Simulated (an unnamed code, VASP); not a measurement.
# GeBr2: VASP beside the unnamed code, part 2 of 2

One calculation is typed for both programs; each brings its own data sets. How far apart do they land? The cell is generated by rule, not measured, and may not be a known phase. The cell is taken from a series of VASP runs on this material, whose earlier steps may have relaxed, scaled or displaced it; both programs get it as it stands. Valence electrons are named where the data sets of a main pair hold unlike numbers.

VASP 6.6.1 and the unnamed code.

So far. Step 2 (VASP: band structure, PBE): The run ends at a pressure of 14.86 GPa.

## 5. VASP: single point, PBE

Level of this step: PBE; plane waves and PAW (Ge_d, Br); invented cell (VASP).

A single point takes one fixed geometry, so differences don't come from the geometry; what else differs is listed under the comparison.

Contents of INCAR:

```
SYSTEM = GeBr2
PREC = Accurate
ENCUT = 410
EDIFF = 1E-08
NELM = 100
ISMEAR = 0
SIGMA = 0.02
LREAL = .FALSE.
ALGO = Normal
GGA = PE
NBANDS = 20
LORBIT = 11
LWAVE = .FALSE.
LCHARG = .FALSE.
KPAR = 4
```

Contents of POSCAR:

```
GeBr2
1.0
    0.0000000000      3.2303900000      3.2303900000
    3.2303900000      0.0000000000      3.2303900000
    3.2303900000      3.2303900000      0.0000000000
Ge Br
1 2
Direct
    0.0000000000      0.0000000000      0.0000000000
    0.2500000000      0.2500000000      0.2500000000
    0.7500000000      0.7500000000      0.7500000000
```

Contents of KPOINTS:

```
Automatic mesh
0
Gamma
8 8 8
0 0 0
```

Contents of KPOINTS_OPT:

```
points round the band edges
26
Reciprocal
  0.5000000000   0.5000000000   0.5000000000 1
  0.1956521700   0.0000000000   0.1956521700 1
  0.5000000000   0.4958869397   0.4958869397 1
  0.5000000000   0.5041130603   0.5041130603 1
  0.4958869397   0.5000000000   0.4958869397 1
  0.5041130603   0.5000000000   0.5041130603 1
  0.4958869397   0.4958869397   0.5000000000 1
  0.5041130603   0.5041130603   0.5000000000 1
  0.5000000000   0.4845760239   0.4845760239 1
  0.5000000000   0.5154239761   0.5154239761 1
  0.4845760239   0.5000000000   0.4845760239 1
  0.5154239761   0.5000000000   0.5154239761 1
  0.4845760239   0.4845760239   0.5000000000 1
  0.5154239761   0.5154239761   0.5000000000 1
  0.1956521700  -0.0041130603   0.1915391097 1
  0.1956521700   0.0041130603   0.1997652303 1
  0.1915391097   0.0000000000   0.1915391097 1
  0.1997652303   0.0000000000   0.1997652303 1
  0.1915391097  -0.0041130603   0.1956521700 1
  0.1997652303   0.0041130603   0.1956521700 1
  0.1956521700  -0.0154239761   0.1802281939 1
  0.1956521700   0.0154239761   0.2110761461 1
  0.1802281939   0.0000000000   0.1802281939 1
  0.2110761461   0.0000000000   0.2110761461 1
  0.1802281939  -0.0154239761   0.1956521700 1
  0.2110761461   0.0154239761   0.1956521700 1
```

Potentials, in the order of the species: Ge_d and Br (PBE family, release 64).

Command:

```console
$ mpirun -np 4 vasp_std
```

Numbers of over 12 decimals in the logs are rounded to 6 here.

The program printed:

```text
[... set-up lines as in an earlier step ...]
 entering main loop
       N       E                     dE             d eps       ncg     rms          rms(c)
DAV:   1     0.212181290058E+03    0.21218E+03   -0.12090E+04  1452   0.230E+03
DAV:   2     0.180300163788E+02   -0.19415E+03   -0.18474E+03  1356   0.572E+02
DAV:   3    -0.752644908716E+01   -0.25556E+02   -0.25250E+02  1348   0.123E+02
DAV:   4    -0.841129161194E+01   -0.88484E+00   -0.88332E+00  1312   0.256E+01
[...]
DAV:  15    -0.822734135091E+01   -0.44929E-07   -0.38933E-08  1260   0.119E-03    0.686E-04
DAV:  16    -0.822734139744E+01   -0.46526E-07   -0.45104E-09   836   0.964E-04    0.467E-05
DAV:  17    -0.822734139734E+01    0.96406E-10   -0.13291E-09   664   0.247E-04
   1 F= -.82273414E+01 E0= -.82273414E+01  d E =-.439747E-13
 Start KPOINTS_OPT (optional k-point list driver)
k-point batch [1-26\26]
       N       E                     dE             ncg
DAV:   1    -0.675274969857E+02   -0.12223E+05     1248
DAV:   2    -0.522678071383E+04   -0.51593E+04     1176
DAV:   3    -0.594354012333E+04   -0.71676E+03     1248
DAV:   4    -0.596944456368E+04   -0.25904E+02     1112
[...]
DAV:   9    -0.596994225442E+04   -0.91356E-06     1076
DAV:  10    -0.596994225446E+04   -0.44693E-07      820
DAV:  11    -0.596994225446E+04   -0.63301E-09      576
```

From OUTCAR (step 5):

```text
  Total        6.2619663      6.2619663      6.2619663      0.0000000     -0.0000000     -0.0000000
  in kB      148.8080542    148.8080542    148.8080542      0.0000000     -0.0000000     -0.0000000
  external PRESSURE =     148.8080542 kB  Pullay stress =       0.0000000 kB

 POSITION                                       TOTAL-FORCE (eV/Angst)
 -----------------------------------------------------------------------------------
      0.00000      0.00000      0.00000        -0.000000      0.000000     -0.000000
      1.61519      1.61519      1.61519         0.000000      0.000000     -0.000000
      4.84558      4.84558      4.84558        -0.000000     -0.000000      0.000000
 -----------------------------------------------------------------------------------
    total drift:                                0.000000     -0.000000     -0.000000

  FREE ENERGIE OF THE ION-ELECTRON SYSTEM (eV)
  ---------------------------------------------------
  free  energy   TOTEN  =        -8.2273413973 eV

  energy  without entropy=       -8.2273413973  energy(sigma->0) =       -8.22734140

[... 1 part as in an earlier step ...]

[... 2 further parts left out ...]
[key lines of the parts left out:]
E-fermi :   4.1270
```

The gap is read at the computed k points alone, so it is an upper bound if they miss the band edges.

## 6. The unnamed code: single point, PBE

The same cell, functional, mesh and smearing now go to the unnamed code, which takes its cutoff from its data sets.

The cell is taken from a series of VASP runs on this material, whose earlier steps may have relaxed, scaled or displaced it; both programs get it as it stands.

Contents of input.yaml:

```yaml
crystal:
  lattice:
    - [0.0, 3.23039, 3.23039]
    - [3.23039, 0.0, 3.23039]
    - [3.23039, 3.23039, 0.0]
  atoms:
    - { symbol: Ge, position: [0.0, 0.0, 0.0] }
    - { symbol: Br, position: [0.25, 0.25, 0.25] }
    - { symbol: Br, position: [0.75, 0.75, 0.75] }
hamiltonian:
  xc: pbe
  pseudopotentials: { kind: paw }
kpoints:
  mp_grid: { grid: [8, 8, 8] }
scf:
  occupations: { method: gaussian, width: 0.02 }
  n_extra_bands: 4
output:
  forces: true
  stress: true
  eigenvalues: true
```

Command:

```console
$ dft run input.yaml --threads 2 --pin off --max-ram 4608MiB --backend cpu --events-out ev --progress --plain --runs-dir out
```

The program printed:

```text
[...]
Crystal: 3 atoms, lattice volume = 67.421 Å³
Basis set: ecut = 420 eV, 1363 PW (Γ), exchange–correlation on 64×64×64 points (8 copies of the dense FFT grid, shifted against one another)
Bands: 18, of which v1, the nominal top of the filled ones, is band 14 counted from 1 (13 counted from 0)
Symmetry: 48 space group operations
[...]
k-points: 29 of 512
[...]
P = ⅓ Tr σ = 15.0107 GPa (150.107 kbar)
--- Band table (eV; the first three rows and the last of 29) ---
  k-point 0: bands = [... 10 lower, 3.3360, 5.0189, 5.0189, 5.0189, 8.9742, 8.9742, 8.9742, 13.6351]
  k-point 1: bands = [... 10 lower, 3.3038, 4.9134, 4.9134, 5.7447, 9.1018, 9.1633, 9.1633, 14.0369]
  k-point 2: bands = [... 10 lower, 3.2842, 4.6370, 4.6370, 6.6037, 9.7318, 9.7318, 9.9306, 15.0223]
  k-point 28: bands = [... 10 lower, 3.5338, 5.8550, 6.6736, 6.8135, 10.5511, 11.3370, 11.3370, 14.9636]
[key lines of the parts left out:]
SCF converged after 6 iterations
Free energy (F): -9861.777038 eV
Fermi energy:    7.900424 eV
```

It took 2.1 s on 2 threads of Arm Neoverse N1, shared host; peak memory 0.34 GiB.

The run ends at a pressure of 15.01 GPa.

## 7. Differences

Compared:

```
                                                     quantity  unnamed  VASP  difference
                                               pressure (GPa)   15.01  14.88       +0.13
gap as sampled (VASP's with further points off the mesh) (eV)   1.500  1.431      +0.069
```

## 8. VASP: band structure, PBE, spin-orbit coupling

Levels along a path test the potential and the projectors away from the mesh points.

Contents of INCAR:

```
SYSTEM = GeBr2
PREC = Accurate
ENCUT = 410
EDIFF = 1E-06
NELM = 100
ISMEAR = 0
SIGMA = 0.02
LREAL = .FALSE.
ALGO = Normal
GGA = PE
LNONCOLLINEAR = .TRUE.
MAGMOM = 0 0 0 0 0 0 0 0 0
NBANDS = 40
GGA_COMPAT = .FALSE.
LASPH = .TRUE.
LSORBIT = .TRUE.
LORBIT = 11
LWAVE = .FALSE.
LCHARG = .FALSE.
KPAR = 4
ISIF = 2
```

POSCAR is that of step 5.

KPOINTS is that of step 5.

Contents of KPOINTS_OPT:

```
Line mode
16
Line-mode
Reciprocal
  0.00000000   0.00000000   0.00000000 GAMMA
  0.50000000   0.00000000   0.50000000 X

  0.50000000   0.00000000   0.50000000 X
  0.50000000   0.25000000   0.75000000 W

  0.50000000   0.25000000   0.75000000 W
  0.37500000   0.37500000   0.75000000 K

  0.37500000   0.37500000   0.75000000 K
  0.00000000   0.00000000   0.00000000 GAMMA

  0.00000000   0.00000000   0.00000000 GAMMA
  0.50000000   0.50000000   0.50000000 L

  0.50000000   0.50000000   0.50000000 L
  0.62500000   0.25000000   0.62500000 U

  0.62500000   0.25000000   0.62500000 U
  0.50000000   0.25000000   0.75000000 W

  0.50000000   0.25000000   0.75000000 W
  0.50000000   0.50000000   0.50000000 L

  0.50000000   0.50000000   0.50000000 L
  0.37500000   0.37500000   0.75000000 K

  0.62500000   0.25000000   0.62500000 U
  0.50000000   0.00000000   0.50000000 X
```

Command:

```console
$ mpirun -np 4 vasp_ncl
```

The program printed:

```text
[... set-up lines as in an earlier step ...]
 entering main loop
       N       E                     dE             d eps       ncg     rms          rms(c)
DAV:   1     0.268312766609E+03    0.26831E+03   -0.11019E+04  3096   0.231E+03
DAV:   2     0.380044692222E+02   -0.23031E+03   -0.21744E+03  2464   0.715E+02
DAV:   3    -0.592930424641E+01   -0.43934E+02   -0.42927E+02  2760   0.158E+02
DAV:   4    -0.843241927927E+01   -0.25031E+01   -0.24956E+01  2712   0.478E+01
[...]
DAV:  11    -0.828905908584E+01   -0.59746E-04   -0.11390E-04  2464   0.744E-02    0.188E-02
DAV:  12    -0.828906928195E+01   -0.10196E-04   -0.16617E-05  2496   0.367E-02    0.936E-03
DAV:  13    -0.828906979790E+01   -0.51595E-06   -0.14902E-06  2616   0.178E-02
   1 F= -.82890698E+01 E0= -.82890698E+01  d E =-.271969E-19  mag=     0.0000    -0.0000    -0.0000
 Start KPOINTS_OPT (optional k-point list driver)
k-point batch [1-29\160]
       N       E                     dE             ncg
DAV:   1     0.107036071732E+04   -0.14390E+05     3104
DAV:   2    -0.558053189763E+04   -0.66509E+04     2504
DAV:   3    -0.682965180391E+04   -0.12491E+04     2680
DAV:   4    -0.690148984709E+04   -0.71838E+02     2688
[...]
DAV:   8    -0.690315716384E+04   -0.90162E-04     2824
DAV:   9    -0.690315716857E+04   -0.47294E-05     2152
DAV:  10    -0.690315716877E+04   -0.19784E-06     1624
[...]
k-point batch [146-160\160]
       N       E                     dE             ncg
DAV:   1     0.103769313637E+05   -0.10961E+05     1608
DAV:   2     0.695999134661E+04   -0.34169E+04     1304
DAV:   3     0.631166021024E+04   -0.64833E+03     1416
DAV:   4     0.627507340635E+04   -0.36587E+02     1456
[...]
DAV:   8     0.627423478186E+04   -0.49303E-04     1544
DAV:   9     0.627423477944E+04   -0.24158E-05     1120
DAV:  10     0.627423477933E+04   -0.11249E-06      880
```

OUTCAR, selected parts (step 8):

```text
  Total        6.2714800      6.2714800      6.2714800     -0.0000000      0.0000000     -0.0000000
  in kB      149.0341361    149.0341361    149.0341361     -0.0000000      0.0000000     -0.0000000
  external PRESSURE =     149.0341361 kB  Pullay stress =       0.0000000 kB

 POSITION                                       TOTAL-FORCE (eV/Angst)
 -----------------------------------------------------------------------------------
      0.00000      0.00000      0.00000        -0.000000      0.000000      0.000000
      1.61519      1.61519      1.61519         0.000000      0.000000      0.000000
      4.84558      4.84558      4.84558        -0.000000     -0.000000     -0.000000
 -----------------------------------------------------------------------------------
    total drift:                                0.000000      0.000000      0.000000

  FREE ENERGIE OF THE ION-ELECTRON SYSTEM (eV)
  ---------------------------------------------------
  free  energy   TOTEN  =        -8.2890697979 eV

  energy  without entropy=       -8.2890697979  energy(sigma->0) =       -8.28906980

 magnetization (x)
# of ion       s       p       d       tot
------------------------------------------
    1        0.000  -0.000   0.000   0.000
    2        0.000   0.000   0.000   0.000
    3        0.000  -0.000  -0.000  -0.000
--------------------------------------------------
tot          0.000  -0.000  -0.000  -0.000

 magnetization (y)
# of ion       s       p       d       tot
------------------------------------------
    1        0.000   0.000   0.000   0.000
    2        0.000   0.000   0.000   0.000
    3        0.000  -0.000   0.000  -0.000
--------------------------------------------------
tot          0.000   0.000   0.000   0.000

 magnetization (z)
# of ion       s       p       d       tot
------------------------------------------
    1        0.000  -0.000   0.000   0.000
    2       -0.000   0.000  -0.000   0.000
    3       -0.000   0.000  -0.000   0.000
--------------------------------------------------
tot         -0.000   0.000  -0.000   0.000

[... 1 part as in an earlier step ...]

[... 2 further parts left out ...]
[key lines of the parts left out:]
E-fermi :   4.1651
```

The run ends at a pressure of 14.90 GPa.

## 9. The unnamed code: band structure, PBE, spin-orbit coupling

The same cell, functional, mesh and smearing now go to the unnamed code, which takes its cutoff from its data sets.

The cell is taken from a series of VASP runs on this material, whose earlier steps may have relaxed, scaled or displaced it; both programs get it as it stands.

input.yaml, the sections that differ from step 6:

```yaml
hamiltonian:
  xc: pbe
  pseudopotentials: { kind: paw_fr }
magnetization:
  noncollinear: true
  spin_orbit: true
kpoints:
  mp_grid: { grid: [8, 8, 8] }
  band_path:
    path:
      - [0.0, 0.0, 0.0]
      - [0.16667, 0.0, 0.16667]
      - [0.2, 0.0, 0.2]
      - [0.33333, 0.0, 0.33333]
      - [0.5, 0.0, 0.5]
      - [0.5, 0.08333, 0.58333]
      - [0.5, 0.18333, 0.68333]
      - [0.5, 0.25, 0.75]
      - [0.45, 0.3, 0.75]
      - [0.40833, 0.34167, 0.75]
      - [0.35, 0.35, 0.7]
      - [0.225, 0.225, 0.45]
      - [0.075, 0.075, 0.15]
      - [0.03333, 0.03333, 0.03333]
      - [0.23333, 0.23333, 0.23333]
      - [0.4, 0.4, 0.4]
      - [0.5, 0.5, 0.5]
      - [0.51667, 0.46667, 0.51667]
      - [0.55833, 0.38333, 0.55833]
      - [0.60833, 0.28333, 0.60833]
      - [0.60833, 0.25, 0.64167]
      - [0.55833, 0.25, 0.69167]
      - [0.51667, 0.25, 0.73333]
      - [0.5, 0.3, 0.7]
      - [0.5, 0.38333, 0.61667]
      - [0.5, 0.48333, 0.51667]
      - [0.475, 0.475, 0.55]
      - [0.425, 0.425, 0.65]
      - [0.38333, 0.38333, 0.73333]
      - [0.59167, 0.18333, 0.59167]
      - [0.55, 0.1, 0.55]
      - [0.5, 0.0, 0.5]
    npoints: 1
scf:
  occupations: { method: gaussian, width: 0.02 }
  n_extra_bands: 14
# crystal, output: as in step 6
```

Command:

```console
$ dft run input.yaml --threads 2 --pin off --max-ram 4608MiB --backend cpu --events-out ev --progress --plain --runs-dir out
```

The program printed:

```text
[...]
non-collinear run that drives no moment, with spin-orbit: no starting moment large enough to seed its density (crystal.atoms[].spin), no starting occupations that ask for one, no magnetisation constraint and no magnetic field, so the semilocal B_xc is pinned to zero
Crystal: 3 atoms, lattice volume = 67.421 Å³
[...]
k-point 0: bands = [... 24 lower, 5.1661, 5.1661, 5.1661, 5.1661, 8.7750, 8.7750, 9.0705, 9.0705, ... 10 higher]
  k-point 1: bands = [... 24 lower, 5.0609, 5.0609, 5.7822, 5.7822, 8.9713, 8.9713, 9.1938, 9.1938, ... 10 higher]
  k-point 2: bands = [... 24 lower, 4.7826, 4.7826, 6.6179, 6.6179, 9.6225, 9.6225, 9.8300, 9.8300, ... 10 higher]
  k-point 28: bands = [... 24 lower, 6.6729, 6.6729, 6.8348, 6.8348, 10.5437, 10.5437, 11.2712, 11.2712, ... 10 higher]
[key lines of the parts left out:]
SCF converged after 7 iterations
Magnetization: |M| = 0.0000 μB,  M = (+0.0000, +0.0000, +0.0000) μB
Free energy (F): -9862.593334 eV
Fermi energy:    7.902439 eV
P = ⅓ Tr σ = 15.0270 GPa (150.270 kbar)
```

It took 25 s on 2 threads; peak memory 0.51 GiB; 49 s of CPU time.

## 10. Comparison

What differs besides the data sets and the points named for the pairs above, as far as they apply: spin-orbit coupling enters by fully relativistic files in the unnamed code and inside the spheres in VASP. Total energies have different zeros and are not compared.

Compared:

```
                     quantity  unnamed  VASP  difference
               pressure (GPa)   15.03  14.90       +0.12
gap over the path points (eV)   1.415  1.414      +0.001
```

Levels at points of the path, from each program's valence-band top (eV; 8 filled, then empty):

```
k (reciprocal lattice)                                                                        unnamed                                                                           VASP
     0.000 0.000 0.000  -3.69 -3.69 -2.45 -2.45 -1.99 -1.99 -1.99 -1.99 1.61 1.61 1.91 1.91 1.91 1.91  -3.69 -3.69 -2.45 -2.45 -2.00 -2.00 -2.00 -2.00 1.62 1.62 1.91 1.91 1.91 1.91
     0.167 0.000 0.167  -3.05 -3.05 -2.05 -2.05 -1.64 -1.64 -1.53 -1.53 1.43 1.43 2.58 2.58 2.71 2.71  -3.05 -3.05 -2.04 -2.04 -1.65 -1.65 -1.53 -1.53 1.43 1.43 2.58 2.58 2.71 2.71
     0.200 0.000 0.200  -2.75 -2.75 -1.98 -1.98 -1.56 -1.56 -1.38 -1.38 1.42 1.42 2.90 2.90 3.02 3.02  -2.75 -2.75 -1.98 -1.98 -1.56 -1.56 -1.39 -1.39 1.41 1.41 2.90 2.90 3.02 3.02
     0.333 0.000 0.333  -2.03 -2.03 -1.29 -1.29 -1.16 -1.16 -0.84 -0.84 1.79 1.79 4.24 4.24 4.32 4.32  -2.03 -2.03 -1.29 -1.29 -1.16 -1.16 -0.84 -0.84 1.79 1.79 4.24 4.24 4.32 4.32
     0.500 0.000 0.500  -2.19 -2.19 -0.88 -0.88 -0.50 -0.50 -0.11 -0.11 2.33 2.33 4.95 4.95 5.00 5.00  -2.19 -2.19 -0.87 -0.87 -0.50 -0.50 -0.11 -0.11 2.33 2.33 4.95 4.95 5.00 5.00
     0.500 0.083 0.583  -2.00 -2.00 -1.32 -1.32 -0.61 -0.61 -0.15 -0.15 2.79 2.79 4.50 4.50 4.89 4.89  -2.00 -2.00 -1.32 -1.32 -0.61 -0.61 -0.15 -0.15 2.78 2.78 4.50 4.50 4.89 4.89
     0.500 0.183 0.683  -2.73 -2.73 -1.47 -1.47 -0.54 -0.54 -0.27 -0.27 3.58 3.58 3.73 3.73 4.55 4.55  -2.72 -2.72 -1.47 -1.47 -0.54 -0.54 -0.27 -0.27 3.58 3.58 3.73 3.73 4.55 4.55
     0.500 0.250 0.750  -3.63 -3.63 -1.32 -1.32 -0.49 -0.49 -0.33 -0.33 3.38 3.38 4.11 4.11 4.25 4.25  -3.63 -3.63 -1.32 -1.32 -0.49 -0.49 -0.32 -0.32 3.38 3.38 4.11 4.11 4.25 4.25
     0.450 0.300 0.750  -2.95 -2.95 -1.35 -1.35 -0.69 -0.69 -0.32 -0.32 3.54 3.54 3.94 3.94 4.40 4.40  -2.95 -2.95 -1.35 -1.35 -0.68 -0.68 -0.32 -0.32 3.54 3.54 3.94 3.94 4.40 4.40
     0.408 0.342 0.750  -2.37 -2.37 -1.40 -1.40 -1.07 -1.07 -0.30 -0.30 3.78 3.78 3.91 3.91 4.39 4.39  -2.37 -2.37 -1.40 -1.40 -1.07 -1.07 -0.30 -0.30 3.78 3.78 3.91 3.91 4.38 4.38
```

Among the levels compared at these points, filled levels agree within 6 meV and empty ones within 3 meV.

## 11. Summary of results

```json
{"largest difference of a filled level at the path points (band structure, PBE)": "1.1 meV", "difference in gap as sampled (VASP's with further points off the mesh) (single point, PBE)": "0.069 eV", "largest difference of a filled level at the path points (band structure, PBE, spin-orbit coupling)": "5.6 meV"}
```

**Reading.** The difference in gap as sampled (VASP's with further points off the mesh) is 0.069 eV (single point, PBE), within the 0.08 eV picked in this series as the mark of a large difference. 2 further pairs of this series are not shown here. Such differences can come from data sets, numerical settings and the points named under the comparisons, not from the functional's error against experiment.

## Correction: two gaps read on unlike k points

Besides its 8×8×8 mesh, VASP's effective-mass run in step 5 was given 26 more k points in KPOINTS_OPT, and its gap of 1.431 eV was read over all of them. It found its conduction bottom at (0.196, 0, 0.196), off the mesh. The unnamed code's gap is read on the mesh alone, so a comparison of the two mixes the programs' difference with one of sampling.

Below, "first run" is VASP's effective-mass run in step 5. The rerun leaves KPOINTS_OPT out, so that both programs see the same points.

Started by `mpirun -np 4 vasp_std`, the last run ends with:

```text
DAV:  15    -0.822734135066E+01   -0.44892E-07   -0.38911E-08  1260   0.119E-03    0.686E-04
DAV:  16    -0.822734139712E+01   -0.46462E-07   -0.44858E-09   836   0.964E-04    0.467E-05
DAV:  17    -0.822734139705E+01    0.70031E-10   -0.13074E-09   664   0.247E-04
   1 F= -.82273414E+01 E0= -.82273414E+01  d E =-.439747E-13
```

The runs side by side:

| run | k mesh | extra k points | gap (eV) |
| --- | --- | --- | --- |
| first run | 8×8×8 | 26 | 1.431 |
| the same again | 8×8×8 | 26 | 1.431 |
| rerun | 8×8×8 | 0 | 1.499 |

The first run was on 4 MPI ranks of Intel Xeon Platinum 8488C (Sapphire Rapids), shared host. The later ones used another build of VASP 6.6.1, on AMD EPYC (Zen 3) in virtual machines on shared hosts.

On the mesh alone VASP's gap is 1.499 eV. The first run's 1.431 eV is the better estimate of the gap itself, since it saw more of the zone, but only the rerun's can be set beside the unnamed code's (differences are the unnamed code less VASP):

| gap (eV) | unnamed code | VASP, first | VASP, rerun | difference, first | difference, rerun |
| --- | --- | --- | --- | --- | --- |
| PBE effective-mass run (step 5) | 1.500 | 1.431 | 1.499 | +0.069 | +0.001 |

For this pair, the last column replaces the difference in the gap given above, and any verdict drawn from it.

[Lines on the potential files, build, host, timing and source positions are cut from VASP's logs without a mark.]

[Logs are printed without paths, hosts, clocks, repeated set-up lines and the standing remarks that a program may print on its own settings, such as how far it seeks lower states.]

[Hosts, paths, dates, database ids (printed as entryN), source tags and the programs' standing remarks are cut or masked in the printed files.]

[VASP runs that did not converge can be left out without a line of their own.]
